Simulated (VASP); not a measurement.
# PbO (Pm-3m) in VASP: G0W0 quasiparticle levels with PBE

Aim: the G0W0 quasiparticle levels of PbO with PBE.

All numbers are computed with VASP 6.6.1; they aren't measurements. Logs are shortened: lines on timing, memory, paths and dates and some standing lists are left out, and cuts for length are marked.

### 1 The cell of the first run

The structure is cubic, space group Pm-3m (No. 221). The conventional cell has a = 3.179 Å, b = 3.179 Å, c = 3.179 Å, α = 90.00°, β = 90.00°, γ = 90.00°. Pb (site symmetry m-3m) has 8 O at 2.75 Å and 6 Pb at 3.18 Å within 3.6 Å. Within 3.6 Å of O (site symmetry m-3m) lie 8 Pb at 2.75 Å and 6 O at 3.18 Å.

### 2 G0W0 quasiparticle levels, PBE

The input, POSCAR:

```
PbO
1.0
    3.1793716484      0.0000000000      0.0000000000
    0.0000000000      3.1793716484      0.0000000000
    0.0000000000      0.0000000000      3.1793716484
Pb O
1 1
Direct
    0.0000000000      0.0000000000      0.0000000000
    0.5000000000      0.5000000000      0.5000000000
```

The input, INCAR.step1:

```
SYSTEM = PbO
ALGO = Normal ; EDIFF = 1E-8
ENCUT = 500 ; GGA = PE
ISMEAR = 0 ; LASPH = .TRUE.
LCHARG = .FALSE. ; LREAL = .FALSE.
LWAVE = .TRUE. ; NELM = 60
PREC = Accurate ; SIGMA = 0.01
```

The input, INCAR.step2:

```
SYSTEM = PbO
ALGO = Exact ; EDIFF = 1E-8
ENCUT = 500 ; GGA = PE
ISMEAR = 0 ; ISTART = 1
LASPH = .TRUE. ; LCHARG = .FALSE.
LOPTICS = .TRUE. ; LREAL = .FALSE.
LWAVE = .TRUE. ; NBANDS = 41
NELM = 1 ; PREC = Accurate
SIGMA = 0.01
```

The input, INCAR.step3:

```
SYSTEM = PbO
ALGO = EVGW0 ; EDIFF = 1E-8
ENCUT = 500 ; ENCUTGW = 60
GGA = PE ; ISMEAR = 0
ISTART = 1 ; LASPH = .TRUE.
LCHARG = .FALSE. ; LREAL = .FALSE.
LWAVE = .FALSE. ; NBANDS = 41
NBANDSGW = 19 ; NELMGW = 1
NOMEGA = 48 ; PREC = Accurate
PRECFOCK = Fast ; SIGMA = 0.01
```

The input, KPOINTS:

```
k-points
0
G
  4 4 4
  0 0 0
```

Potentials or basis: VASP PAW PBE potentials, release 64 (Pb_d_GW, O_GW).

Command:

```console
cat potpaw_PBE.64/Pb_d_GW/POTCAR potpaw_PBE.64/O_GW/POTCAR > POTCAR
cp INCAR.step1 INCAR
mpirun -np 1 vasp_std > vasp.out
cp INCAR.step2 INCAR
mpirun -np 1 vasp_std > vasp.out
cp INCAR.step3 INCAR
mpirun -np 1 vasp_std > vasp.out
```

OUTCAR:

```text
SYSTEM = PbO
   EDIFF = 1E-8
   ENCUT = 500
   ENCUTGW = 60
   GGA = PE
   ISMEAR = 0
   ISTART = 1
   LASPH = .TRUE.
   LREAL = .FALSE.
   NELMGW = 1
   PREC = Accurate
   PRECFOCK = Fast

 ion  position               nearest neighbor table
   1  0.000  0.000  0.000-
   2  0.500  0.500  0.500-

  LATTYP: Found a simple cubic cell.
 ALAT       =     3.1793716484

  Lattice vectors:

 A1 = (   3.1793716484,   0.0000000000,   0.0000000000)
 A2 = (   0.0000000000,   3.1793716484,   0.0000000000)
 A3 = (   0.0000000000,   0.0000000000,   3.1793716484)

Analysis of symmetry for initial positions (statically):
=====================================================================
 Subroutine PRICEL returns:
 Original cell was already a primitive cell.

 Routine SETGRP: Setting up the symmetry group for a
 simple cubic supercell.

 Subroutine GETGRP returns: Found 48 space group operations
 (whereof 48 operations were pure point group operations)
 out of a pool of 48 trial point group operations.

The static configuration has the point symmetry O_h .

Analysis of symmetry for dynamics (positions and initial velocities):
=====================================================================
 Subroutine PRICEL returns:
 Original cell was already a primitive cell.

 Routine SETGRP: Setting up the symmetry group for a
 simple cubic supercell.

 Subroutine GETGRP returns: Found 48 space group operations
 (whereof 48 operations were pure point group operations)
 out of a pool of 48 trial point group operations.

The dynamic configuration has the point symmetry O_h .

 Subroutine INISYM returns: Found 48 space group operations
 (whereof 48 operations are pure point group operations),
 and found     1 'primitive' translations

----------------------------------------------------------------------------------------

                                     Primitive cell

  volume of cell :      32.1384

  direct lattice vectors                    reciprocal lattice vectors
     3.179371648  0.000000000  0.000000000     0.314527558  0.000000000  0.000000000
     0.000000000  3.179371648  0.000000000     0.000000000  0.314527558  0.000000000
     0.000000000  0.000000000  3.179371648     0.000000000  0.000000000  0.314527558

  length of vectors
     3.179371648  3.179371648  3.179371648     0.314527558  0.314527558  0.314527558

  position of ions in fractional coordinates (direct lattice)
     0.000000000  0.000000000  0.000000000
     0.500000000  0.500000000  0.500000000

  ion indices of the primitive-cell ions
   primitive index   ion index
                 1           1
                 2           2

----------------------------------------------------------------------------------------

 KPOINTS: k-points

Automatic generation of k-mesh.
 Grid dimensions read from file:
 generate k-points for:    4    4    4

 Generating k-lattice:

  Cartesian coordinates                     Fractional coordinates (reciprocal lattice)
     0.078631889  0.000000000  0.000000000     0.250000000  0.000000000  0.000000000
     0.000000000  0.078631889  0.000000000     0.000000000  0.250000000  0.000000000
     0.000000000  0.000000000  0.078631889     0.000000000  0.000000000  0.250000000

  Length of vectors
     0.078631889  0.078631889  0.078631889

  Shift w.r.t. Gamma in fractional coordinates (k-lattice)
     0.000000000  0.000000000  0.000000000

 Subroutine IBZKPT returns following result:
 ===========================================

 Found     10 irreducible k-points:

 Following reciprocal coordinates:
            Coordinates               Weight
  0.000000  0.000000  0.000000      1.000000
  0.250000  0.000000  0.000000      6.000000
  0.500000  0.000000  0.000000      3.000000
  0.250000  0.250000  0.000000     12.000000
  0.500000  0.250000  0.000000     12.000000
  0.500000  0.500000  0.000000      3.000000
  0.250000  0.250000  0.250000      8.000000
  0.500000  0.250000  0.250000     12.000000
  0.500000  0.500000  0.250000      6.000000
  0.500000  0.500000  0.500000      1.000000
   k-points           NKPTS =     10   k-points in BZ     NKDIM =     64   number of bands    NBANDS=     41
   number of dos      NEDOS =    301   number of ions     NIONS =      2
   total plane-waves  NPLWV =  13824
   dimension x,y,z NGX =    24 NGY =   24 NGZ =   24
   dimension x,y,z NGXF=    48 NGYF=   48 NGZF=   48
   ions per type =               1   1
   NGX,Y,Z   is equivalent  to a cutoff of  12.55, 12.55, 12.55 a.u.
   NGXF,Y,Z  is equivalent  to a cutoff of  25.10, 25.10, 25.10 a.u.
 SYSTEM =  PbO
   PREC   = accura    normal or accurate (medium, high low for compatibility)
   ISTART =      1    job   : 0-new  1-cont  2-samecut
   ICHARG =      0    charge: 1-file 2-atom 10-const
   ISPIN  =      1    spin polarized calculation?
   LNONCOLLINEAR =      F non collinear calculations
   LSORBIT =      F    spin-orbit coupling
   LASPH  =      T    aspherical Exc in radial PAW
   ENCUT  =  500.0 eV  36.75 Ry    6.06 a.u.   5.80  5.80  5.80*2*pi/ulx,y,z
   NELM   =     60;   NELMIN=  2; NELMDL=  0     # of ELM steps
   EDIFF  = 0.1E-07   stopping-criterion for ELM
   LREAL  =      F    real-space projection
   EDIFFG = 0.1E-06   stopping-criterion for IOM
   NSW    =      0    number of steps for IOM
   IBRION =     -1    ionic relax: 0-MD 1-quasi-New 2-CG
   NFREE  =      0    steps in history (QN), initial steepest desc. (CG)
   ISIF   =      0    stress and relaxation
   ISYM   =      3    0-nonsym 1-usesym 2-fastsym
   POTIM  = 0.5000    time-step for ionic-motion
   TEBEG  =    0.0;   TEEND  =   0.0 temperature during run
   PSTRESS=    0.0 pullay stress
   NELECT =      22.0000    total number of electrons
   NUPDOWN=      -1.0000    fix difference up-down
   EMIN   =  10.00;   EMAX   =-10.00  energy-range for DOS
   EFERMI =   0.00;   METHOD = LEGACY
   ISMEAR =     0;   SIGMA  =   0.01  broadening in eV -4-tet -1-fermi 0-gaus
   EFERMI_NEDOS =   21; number of points for ismear=-14 and -15
   IALGO  =     38    algorithm
   IMIX   =      4    mixing-type and parameters
     AMIX     =   0.40;   BMIX     =  1.00
     AMIX_MAG =   1.60;   BMIX_MAG =  1.00
  volume/ion in A,a.u.               =      16.07       108.44
  Fermi-wavevector in a.u.,A,eV,Ry     =   1.442805  2.726507 28.323077  2.081687
  Thomas-Fermi vector in A             =   2.561284
   LORBIT       =      0    0 simple, 1 ext, 2 COOP (PROOUT), +10 PAW based schemes
   GGA     = PE    functional components
   LHFCALC =     T    Hartree Fock is set to
   PRECFOCK=fast      Normal, Fast or Accurate (Low or Medium for compatibility)
   ENCUT4O =  -1.0   cutoff for four orbital integrals eV
   NKREDX  =     1    reduce k-point grid by
   NKREDY  =     1    reduce k-point grid by
   NKREDZ  =     1    reduce k-point grid by
   AEXX    =    1.0000 exact exchange contribution
   HFSCREEN=    0.0000 screening length (either q_TF or 0.3 A-1)
   HFSCREENC=   0.0000 screening length for correlation (either q_TF or 0.3 A-1)
   ENCUTFOCK=  -1.0 apply spherical cutoff to Coloumb kernel
   IVDW    =     0    specifies the selected vdW correction
   LEPSILON=     F    determine dielectric tensor
   LRPA    =     F    only Hartree local field effects (RPA)
   LRPAFORCE           =     F    calculate RPA forces
   ENCUTGW             =  60.0    cutoff for response function in eV
   ENCUTGWSOFT         =  48.0    soft cutoff for Coulomb kernel in GW response function in eV
   ENCUTLF             =  -1.0    cutoff for local field effects
   NELMGW              =     1    number of iterations in solving QP/BSE equation
   NELMHF              =     1    number of iterations in the inner HF iteration
   NKREDLFX            =     1    NKREDLFY  =   1   NKREDLFZ  =   1
 non-spin polarized calculation
 Gauss-broadening in eV      SIGMA  =   0.01
  energy-cutoff  :      500.00
  volume of cell :       32.14
 maximum number of plane-waves:       840
 NGX is ok and might be reduce to    24
  NGX = 14; NGY = 14; NGZ = 14
   NGX = 11   NGY = 11   NGZ = 11
 maximum number of plane-waves:        38
 NGX is ok and might be reduce to    10

 QP shifts <psi_nk| G(iteration)W_0 |psi_nk>: iteration 1
 for sc-GW calculations column KS-energies equals QP-energies in previous step
 and V_xc(KS)=  KS-energies - (<T + V_ion + V_H > + <T+V_H+V_ion>^1  + <V_x>^1)

 k-point   1 :       0.0000    0.0000    0.0000
  band No.  KS-energies  QP-energies   sigma(KS)   V_xc(KS)     V^pw_x(r,r')   Z            occupation Imag(sigma)

      1    -135.1043    -163.1080     -29.6282       5.4451     -36.1736       0.7984       2.0000       1.0763
      2     -13.3909     -15.6005     -20.5204     -17.6481     -28.8398       0.7693       2.0000       2.6842
      3     -12.9169     -21.3197     -20.1320      -9.8336     -25.0255       0.8159       2.0000       1.0525
      4     -12.9169     -21.3197     -20.1320      -9.8336     -25.0255       0.8159       2.0000       1.0525
      5     -12.2114     -20.9625     -20.6187      -9.8894     -25.4717       0.8156       2.0000       0.9778
      6     -12.2114     -20.9625     -20.6187      -9.8894     -25.4717       0.8156       2.0000       0.9778
[... 11 lines left out ...]
     18      22.6368      24.0650      -8.0414      -9.7066      -3.2168       0.8577       0.0000      -1.1254
     19      22.6368      24.0650      -8.0414      -9.7066      -3.2168       0.8577       0.0000      -1.1254

 k-point   2 :       0.2500    0.0000    0.0000
  band No.  KS-energies  QP-energies   sigma(KS)   V_xc(KS)     V^pw_x(r,r')   Z            occupation Imag(sigma)

      1    -135.1044    -163.1073     -29.6282       5.4440     -36.1737       0.7984       2.0000       1.0763
      2     -13.0514     -15.3207     -21.0056     -18.0260     -29.3264       0.7616       2.0000       2.5925
      3     -12.8987     -21.3123     -20.1515      -9.8365     -25.0410       0.8157       2.0000       1.0479
      4     -12.6734     -21.0213     -20.2878     -10.0466     -25.2375       0.8151       2.0000       1.0661
      5     -12.3096     -21.0098     -20.5497      -9.8881     -25.4190       0.8160       2.0000       0.9996
      6     -12.3096     -21.0098     -20.5497      -9.8881     -25.4190       0.8160       2.0000       0.9996
[... 11 lines left out ...]
     18      22.0829      23.3044      -8.6566     -10.0748      -3.8448       0.8613       0.0000      -1.2130
     19      22.0829      23.3044      -8.6566     -10.0748      -3.8448       0.8613       0.0000      -1.2130
[... 142 lines left out ...]
      1    -135.1041    -163.1518     -29.6281       5.4439     -36.1736       0.7997       2.0000       1.0762
      2     -13.1430     -19.1414     -20.6583     -13.0843     -27.0029       0.7920       2.0000       1.6843
      3     -12.5082     -21.0908     -20.3887      -9.8765     -25.2870       0.8164       2.0000       1.0407
      4     -12.5082     -21.0908     -20.3887      -9.8765     -25.2870       0.8164       2.0000       1.0407
      5     -12.3592     -20.9924     -20.4541      -9.8781     -25.2816       0.8163       2.0000       0.9885
      6     -12.0522     -20.8523     -20.6774      -9.9003     -25.4774       0.8166       2.0000       0.9549
[... 11 lines left out ...]
     18      24.4140      26.5113     -10.1386     -12.5994      -5.2560       0.8523       0.0000      -1.2982
     19      25.1806      26.7486      -8.3346     -10.1471      -3.5780       0.8651       0.0000      -1.2442

 k-point  10 :       0.5000    0.5000    0.5000
  band No.  KS-energies  QP-energies   sigma(KS)   V_xc(KS)     V^pw_x(r,r')   Z            occupation Imag(sigma)

      1    -135.1041    -163.1481     -29.6280       5.4431     -36.1736       0.7996       2.0000       1.0762
      2     -12.6425     -21.1506     -20.2858      -9.8767     -25.2117       0.8174       2.0000       1.0812
      3     -12.6425     -21.1506     -20.2858      -9.8767     -25.2117       0.8174       2.0000       1.0812
      4     -12.6425     -21.1506     -20.2858      -9.8767     -25.2117       0.8174       2.0000       1.0812
      5     -12.0524     -14.0703     -22.5418     -19.8350     -31.1049       0.7455       2.0000       2.4419
      6     -12.0466     -20.8483     -20.6815      -9.9009     -25.4797       0.8164       2.0000       0.9536
[... 11 lines left out ...]
     18      22.7233      24.5359      -9.9742     -12.1085      -5.2169       0.8493       0.0000      -1.1153
     19      28.4356      30.5948      -8.8193     -11.2834      -4.2428       0.8762       0.0000      -1.4014
```

It took 64 s on 1 thread of Intel Xeon 6975P-C, shared host; peak memory 0.3 GiB.

Results:

```
Band gap on the k mesh, mean-field level : 0.66 eV, indirect (least direct gap 0.74 eV)
Quasiparticle gap                        : 1.19 eV
Least direct quasiparticle gap           : 1.49 eV
```

Caveat: the k points lie up to 0.49 Å⁻¹ apart; screening cutoff and mesh are small and nothing is extrapolated, so the quasiparticle values aren't converged; spin-orbit coupling is left out, which moves the levels of the heavy elements. A k mesh can miss the band edges.

A second look at the settings:

There is a warning in the output of the VASP run above:

```
Automatic setting of frequency mesh for GW failed. Frequency mesh
properly not suitable for determining QP energies. Consider
increasing number of kpoints.
```

The frequency grid, with NOMEGA = 48 and OMEGAMAX left to VASP, is too coarse for a Kohn–Sham gap of 0.66 eV. The warning speaks of k-points, but it appears when OMEGAMAX/NOMEGA is more than about half the Kohn–Sham gap, and a denser frequency grid ends it on the same k mesh.

The run was repeated with these lines in the INCAR, and nothing else changed:

```
NOMEGA = 112
OMEGAMAX = 30
```

The warning no longer appears. A third run, with NOMEGA = 208, tests whether that is enough.

|  | first run | second run | third run |
| --- | --- | --- | --- |
| quasiparticle gap (eV) | 1.19 | 0.61 | 0.58 |
| least direct quasiparticle gap (eV) | 1.49 | 1.38 | 1.36 |

The coarse grid made the gap 0.58 eV wider than the second run's. Refining further moves it by only 0.03 eV, so about 0.58 eV is the value to keep from these settings. The k mesh, the bands and the response cutoff are unchanged, so this says nothing about their convergence.

All runs used VASP 6.6.1, the later ones in a build with local bug fixes that don't change this comparison. The second took 64 s on one core of an Intel Xeon 6975P-C, on a shared host.
